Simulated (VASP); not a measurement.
# Ir5Ru (P-3m1) in VASP: further runs

The runs below take Ir5Ru through single point, relaxation of shape and atoms at fixed volume, with PBE.

Everything below comes from runs of VASP 6.6.1. Logs are shortened: lines on timing, memory, paths and dates and some standing lists are left out, and cuts for length are marked.

**1. The cell of the first run**

The structure is trigonal, space group P-3m1 (No. 164). The conventional cell has a = 2.727 Å, b = 2.727 Å, c = 13.389 Å, α = 90.00°, β = 90.00°, γ = 120.00°. Ru (site symmetry -3m) has 6 Ir at 2.70 Å and 6 Ru at 2.73 Å within 3.6 Å. Ir (site symmetry 3m) has 12 Ir at 2.73 to 2.76 Å within 3.6 Å. Within 3.6 Å of Ir (site symmetry 3m) lie 3 Ru at 2.70 Å and 9 Ir at 2.73 to 2.76 Å. Within 3.6 Å of Ir (site symmetry -3m) lie 12 Ir at 2.73 Å.

**2. Single point, PBE**

INCAR

```
SYSTEM = Ir5Ru
ALGO = Fast
EDIFF = 1E-6
ENCUT = 520
GGA = PE
ISIF = 2
ISMEAR = 0
LASPH = .True.
LCHARG = .False.
LREAL = .False.
LWAVE = .False.
NBANDS = 71
NELM = 80
PREC = Accurate
SIGMA = 0.2
```

KPOINTS

```
k-points
0
Gamma
  8 6 2
  0 0 0
```

POSCAR

```
Ir5Ru
1.0
    2.7274461519      0.0000000289      0.0000000000
   -0.0000000500      4.7240753101      0.0000000000
    0.0000000000      0.0000000000     13.3892047000
Ru Ir
2 10
Direct
    0.0000000000      0.0000000000      0.5000000000
    0.5000000000      0.5000000000      0.5000000000
    1.0000000000      0.3333333333      0.8331110000
    0.5000000000      0.8333333333      0.8331110000
    0.5000000000      0.1666666667      0.6638260000
    1.0000000000      0.6666666667      0.6638260000
    1.0000000000      0.3333333333      0.3361740000
    0.5000000000      0.8333333333      0.3361740000
    0.5000000000      0.1666666667      0.1668890000
    1.0000000000      0.6666666667      0.1668890000
    0.0000000000      0.0000000000      0.0000000000
    0.5000000000      0.5000000000      0.0000000000
```

Potentials or basis: VASP PAW PBE potentials, release 64 (Ru_pv, Ir).

The run is started by

```bash
$ cat potpaw_PBE.64/Ru_pv/POTCAR potpaw_PBE.64/Ir/POTCAR > POTCAR
$ mpirun -np 1 vasp_std > vasp.out
```

OUTCAR:

```text
SYSTEM = Ir5Ru
   EDIFF = 1E-6
   ENCUT = 520
   GGA = PE
   ISIF = 2
   ISMEAR = 0
   LASPH = .True.
   LREAL = .False.
   NELM = 80
   PREC = Accurate

 ion  position               nearest neighbor table
   1  0.000  0.000  0.500-   6 2.70   7 2.70   8 2.70   5 2.70   5 2.70   8 2.70   2 2.73   2 2.73
                             2 2.73   2 2.73
   2  0.500  0.500  0.500-   5 2.70   8 2.70   7 2.70   6 2.70   6 2.70   7 2.70   1 2.73   1 2.73
                             1 2.73   1 2.73
   3  0.000  0.333  0.833-   4 2.73   4 2.73   4 2.73   4 2.73  11 2.73  12 2.73  12 2.73   5 2.76
                             5 2.76   6 2.76
   4  0.500  0.833  0.833-   3 2.73   3 2.73   3 2.73   3 2.73  12 2.73  11 2.73  11 2.73   6 2.76
                             6 2.76   5 2.76
   5  0.500  0.167  0.664-   2 2.70   1 2.70   1 2.70   6 2.73   6 2.73   6 2.73   6 2.73   3 2.76
                             3 2.76   4 2.76
   6  0.000  0.667  0.664-   1 2.70   2 2.70   2 2.70   5 2.73   5 2.73   5 2.73   5 2.73   4 2.76
                             4 2.76   3 2.76
   7  0.000  0.333  0.336-   1 2.70   2 2.70   2 2.70   8 2.73   8 2.73   8 2.73   8 2.73   9 2.76
                             9 2.76  10 2.76
   8  0.500  0.833  0.336-   2 2.70   1 2.70   1 2.70   7 2.73   7 2.73   7 2.73   7 2.73  10 2.76
                            10 2.76   9 2.76
   9  0.500  0.167  0.167-  10 2.73  10 2.73  10 2.73  10 2.73  12 2.73  11 2.73  11 2.73   7 2.76
                             7 2.76   8 2.76
  10  0.000  0.667  0.167-   9 2.73   9 2.73   9 2.73   9 2.73  11 2.73  12 2.73  12 2.73   8 2.76
                             8 2.76   7 2.76
  11  0.000  0.000  0.000-  12 2.73  12 2.73  12 2.73  12 2.73   3 2.73  10 2.73   4 2.73   9 2.73
                             4 2.73   9 2.73
  12  0.500  0.500  0.000-  11 2.73  11 2.73  11 2.73  11 2.73   4 2.73   9 2.73   3 2.73  10 2.73
                             3 2.73  10 2.73

  LATTYP: Found a simple orthorhombic cell.
 ALAT       =     2.7274461519
 B/A-ratio  =     1.7320508076
 C/A-ratio  =     4.9090628941

  Lattice vectors:

 A1 = (   2.7274461519,   0.0000000289,   0.0000000000)
 A2 = (  -0.0000000500,   4.7240753101,   0.0000000000)
 A3 = (   0.0000000000,   0.0000000000,  13.3892047000)

Analysis of symmetry for initial positions (statically):
=====================================================================
 Subroutine PRICEL returns following result:

  LATTYP: Found a hexagonal cell.
 ALAT       =     2.7274461519
 C/A-ratio  =     4.9090628941

  Lattice vectors:
[... 159 lines left out ...]
   NUPDOWN=      -1.0000    fix difference up-down
   EMIN   =  10.00;   EMAX   =-10.00  energy-range for DOS
   EFERMI =   0.00;   METHOD = LEGACY
   ISMEAR =     0;   SIGMA  =   0.20  broadening in eV -4-tet -1-fermi 0-gaus
   EFERMI_NEDOS =   21; number of points for ismear=-14 and -15
   IALGO  =     68    algorithm
   IMIX   =      4    mixing-type and parameters
     AMIX     =   0.40;   BMIX     =  1.00
     AMIX_MAG =   1.60;   BMIX_MAG =  1.00
  volume/ion in A,a.u.               =      14.38        97.02
  Fermi-wavevector in a.u.,A,eV,Ry     =   1.442424  2.725786 28.308100  2.080587
  Thomas-Fermi vector in A             =   2.560946
   LORBIT       =      0    0 simple, 1 ext, 2 COOP (PROOUT), +10 PAW based schemes
   GGA     = PE    functional components
   LHFCALC =     F    Hartree Fock is set to
   AEXX    =    0.0000 exact exchange contribution
   IVDW    =     0    specifies the selected vdW correction
   LEPSILON=     F    determine dielectric tensor
   LRPA    =     F    only Hartree local field effects (RPA)
 non-spin polarized calculation
 RMM-DIIS sequential band-by-band and
 Gauss-broadening in eV      SIGMA  =   0.20
  energy-cutoff  :      520.00
  volume of cell :      172.52
 maximum number of plane-waves:      4682
   NGX = 11   NGY = 17   NGZ = 49

 number of electron     118.0000001 magnetization

 Free energy of the ion-electron system (eV)
  ---------------------------------------------------
  ext. energy  EPLUGINS =         0.00000000
  ---------------------------------------------------
  free energy    TOTEN  =      -107.09839134 eV

  energy without entropy =     -106.85160707  energy(sigma->0) =     -106.97499920

 E-fermi :  10.3729     XC(G=0): -13.8733

 val. band max:       10.3497161843   @ k =   0.1250   0.1667   0.5000
 cond. band min:      10.3821042338   @ k =   0.3750   0.3333   0.0000
 fundamental gap:      0.0323880495
 Fermi energy:        10.3728661970

 k-point     1 :       0.0000    0.0000    0.0000
  band No.  band energies     occupation
      1     -32.9994      2.00000
      2     -32.7916      2.00000
      3     -32.6938      2.00000
      4     -32.5040      2.00000
      5     -32.3418      2.00000
      6     -32.3221      2.00000
[... 1765 lines left out ...]
     70      12.2463      0.00000
     71      15.2187      0.00000

 [... further k-points ...]

------------------------ aborting loop because EDIFF is reached ----------------------------------------

  FORCE on cell =-STRESS in cart. coord.  units (eV):
  Direction    XX          YY          ZZ          XY          YZ          ZX
  --------------------------------------------------------------------------------------
  -------------------------------------------------------------------------------------
  Total        0.8491221      0.7564068      0.6855406      0.0000000     -0.2863434      0.0000000
  in kB        7.8859306      7.0248692      6.3667234      0.0000000     -2.6593159      0.0000000
  external PRESSURE =       7.0925077 kB  Pullay stress =       0.0000000 kB

 VOLUME and BASIS-vectors are now :
 -----------------------------------------------------------------------------
  energy-cutoff  :      520.00
  volume of cell :      172.52
      direct lattice vectors                 reciprocal lattice vectors
     2.727446152  0.000000029  0.000000000     0.366643352  0.000000004  0.000000000
    -0.000000050  4.724075310  0.000000000    -0.000000002  0.211681638  0.000000000
     0.000000000  0.000000000 13.389204700     0.000000000  0.000000000  0.074687035

 POSITION                                       TOTAL-FORCE (eV/Angst)
 -----------------------------------------------------------------------------------
      0.00000      0.00000      6.69460        -0.000000     -0.000000      0.000000
      1.36372      2.36204      6.69460        -0.000000     -0.000000      0.000000
     -0.00000      1.57469     11.15469        -0.000000      0.007362     -0.012422
      1.36372      3.93673     11.15469        -0.000000      0.007362     -0.012422
      1.36372      0.78735      8.88810        -0.000000      0.013602     -0.025384
     -0.00000      3.14938      8.88810        -0.000000      0.013602     -0.025384
     -0.00000      1.57469      4.50110         0.000000     -0.013602      0.025384
      1.36372      3.93673      4.50110         0.000000     -0.013602      0.025384
      1.36372      0.78735      2.23451         0.000000     -0.007362      0.012422
     -0.00000      3.14938      2.23451         0.000000     -0.007362      0.012422
      0.00000      0.00000      0.00000        -0.000000     -0.000000      0.000000
      1.36372      2.36204      0.00000        -0.000000     -0.000000      0.000000
 -----------------------------------------------------------------------------------
    total drift:                                0.000000      0.000000      0.000000

  FREE ENERGIE OF THE ION-ELECTRON SYSTEM (eV)
  ---------------------------------------------------
  free  energy   TOTEN  =      -107.0983913383 eV

  energy  without entropy=     -106.8516070696  energy(sigma->0) =     -106.97499920
```

stdout:

```text
POSCAR found type information on POSCAR RuIr
 POSCAR found :  2 types and      12 ions
 scaLAPACK will be used
 LDA part: xc-table for (Slater+PW92), standard interpolation
 POSCAR, INCAR and KPOINTS ok, starting setup
 FFT: planning ... GRIDC
 FFT: planning ... GRID_SOFT
 FFT: planning ... GRID
 WAVECAR not read
 entering main loop
```

It took 24 min on 1 thread of Intel Xeon Platinum 8375C at 2.90GHz (Ice Lake), shared host; peak memory 0.49 GiB.

What came out:

- Free energy: -107.0984 eV
- Pressure: 0.7 GPa
- Largest force: 0.029 eV/Å
- Band gap on the k mesh: zero (bands 59 and 60 overlap by 2.35 eV)

Forces in eV/Å, atoms in the order of the input:
```
Ru   0.000  0.000  0.000
Ru   0.000  0.000  0.000
Ir   0.000  0.007 -0.012
Ir   0.000  0.007 -0.012
Ir   0.000  0.014 -0.025
Ir   0.000  0.014 -0.025
Ir   0.000 -0.014  0.025
Ir   0.000 -0.014  0.025
Ir   0.000 -0.007  0.012
Ir   0.000 -0.007  0.012
Ir   0.000  0.000  0.000
Ir   0.000  0.000  0.000
```

Stress tensor (GPa, compression positive):
```
 0.79  0.00  0.00
 0.00  0.70 -0.27
 0.00 -0.27  0.64
```

Caveat: spin-orbit coupling is left out, which moves the levels of the heavy elements.

**3. Relaxation of shape and atoms at fixed volume, PBE (14.81 Å³/atom)**

INCAR

```
PREC = Accurate
ENCUT = 600
EDIFF = 1E-6
ISMEAR = 0
SIGMA = 0.1
LREAL = False
LASPH = True
NELM = 60
ALGO = Fast
ISIF = 4
LWAVE = False
LCHARG = False
GGA = PE
IBRION = 2
NSW = 50
EDIFFG = -0.01
```

KPOINTS

```
Automatic mesh
0
Gamma
  18 18 4
```

POSCAR

```
Ir5Ru
1.0
    2.7544523256      0.0000000292      0.0000000000
   -1.3772261881      2.3854256729      0.0000000000
    0.0000000000      0.0000000000     13.5217797052
Ru Ir
1 5
Direct
    0.0000000000      0.0000000000      0.5000000000
    0.3333333333      0.6666666667      0.8331110000
    0.6666666667      0.3333333333      0.6638260000
    0.3333333333      0.6666666667      0.3361740000
    0.6666666667      0.3333333333      0.1668890000
    0.0000000000      0.0000000000      0.0000000000
```

Potentials or basis: VASP PAW PBE potentials, release 64 (Ru_pv, Ir).

The run is started by

```bash
$ cat potpaw_PBE.64/Ru_pv/POTCAR potpaw_PBE.64/Ir/POTCAR > POTCAR
$ mpirun -np 1 vasp_std > vasp.out
```

It took 31 min on 1 thread of Oxide Virtual Turin-like, shared host; peak memory 0.55 GiB.

It converged, with:

* Free energy: -53.4909 eV
* Energy gained by relaxing: 0.3 meV/atom
* Ionic steps: 2
* Pressure after relaxing: -9.0 GPa
* Largest force after relaxing: 0.009 eV/Å

Forces in eV/Å, atoms in the order of the input:
```
Ru   0.000  0.000  0.000
Ir   0.000  0.000  0.007
Ir   0.000  0.000 -0.009
Ir   0.000  0.000  0.009
Ir   0.000  0.000 -0.007
Ir   0.000  0.000  0.000
```

Stress tensor (GPa, compression positive):
```
-8.94  0.00  0.00
 0.00 -8.94  0.00
 0.00  0.00 -9.09
```

The path:
| step | energy change (eV) | largest force (eV/Å) | pressure (GPa) | volume (Å³) |
| --- | --- | --- | --- | --- |
| 1 | 0.0000 | 0.0288 | -9.00 | 88.85 |
| 2 | -0.0017 | 0.0089 | -8.99 | 88.85 |

Final structure:
```cif
data_structure
_symmetry_space_group_name_H-M 'P 1'
_symmetry_Int_Tables_number 1
_cell_length_a 2.7541
_cell_length_b 2.7541
_cell_length_c 13.5256
_cell_angle_alpha 90.000
_cell_angle_beta 90.000
_cell_angle_gamma 120.000
_cell_volume 88.85
loop_
_atom_site_label
_atom_site_type_symbol
_atom_site_fract_x
_atom_site_fract_y
_atom_site_fract_z
_atom_site_occupancy
Ru1 Ru 0.00000 0.00000 0.50000 1
Ir1 Ir 0.33333 0.66667 0.83320 1
Ir2 Ir 0.66667 0.33333 0.66372 1
Ir3 Ir 0.33333 0.66667 0.33628 1
Ir4 Ir 0.66667 0.33333 0.16680 1
Ir5 Ir 0.00000 0.00000 0.00000 1
```

Levels at points of the mesh, in eV from the Fermi level:
```
           k point  band 27  band 28  band 29  band 30  band 31  band 32
(0.00, 0.00, 0.00)    -1.16    -1.16    -1.14    -1.14    -0.76    -0.76
(0.50, 0.00, 0.00)     0.93     0.94     0.99     1.03     1.15     1.30
(0.00, 0.00, 0.50)    -1.16    -1.15    -1.15    -0.92    -0.92    -0.84
(0.50, 0.00, 0.50)     0.71     0.88     0.99     1.04     1.16     1.24
```

Caveat: the highest band isn't always empty, so the run may have too few bands; spin-orbit coupling is left out, which moves the levels of the heavy elements.

The gap in the log of VASP goes by the Fermi energy; the results here count the filled bands.

Checking the settings:

The output of one of the VASP runs behind these results (Ir5Ru, PBE, 18×18×4 mesh) holds a warning:

```
Your highest band is occupied at some k-points! Unless you are
performing a calculation for an insulator or semiconductor, without
unoccupied bands, you have included TOO FEW BANDS!! Please increase
the parameter NBANDS in file INCAR to ensure that the highest band
is unoccupied at all k-points. It is always recommended to include
a few unoccupied bands to accelerate the convergence of
molecular-dynamics runs (even for insulators or semiconductors),
since the presence of unoccupied bands improves wavefunction
prediction and helps to suppress 'band-crossings'.
```

With 35 bands the highest one wasn't always empty. A run without an empty band can't tell whether further states should be occupied, and if they should, its results are off.

The run was repeated with this line in the INCAR, all else as before:

```
NBANDS = 49
```

The warning no longer appears.

|  | first run | second run |
| --- | --- | --- |
| energy per atom, σ → 0 (eV) | -8.9129 | -8.9129 |
| volume per atom, which ISIF = 4 holds fixed (Å³) | 14.81 | 14.81 |
| relaxed length of the first cell vector (Å) | 2.754 | 2.754 |
| relaxed length of the third cell vector (Å) | 13.526 | 13.523 |

Here the values hardly move, which could only be known by checking. The table's cell vectors are those of the input file, which needn't be the axes named or drawn above.

Both runs used VASP 6.6.1, the later one in a build with local bug fixes. The second took 19 min on one core of an Intel Xeon Platinum 8375C, on a shared host.
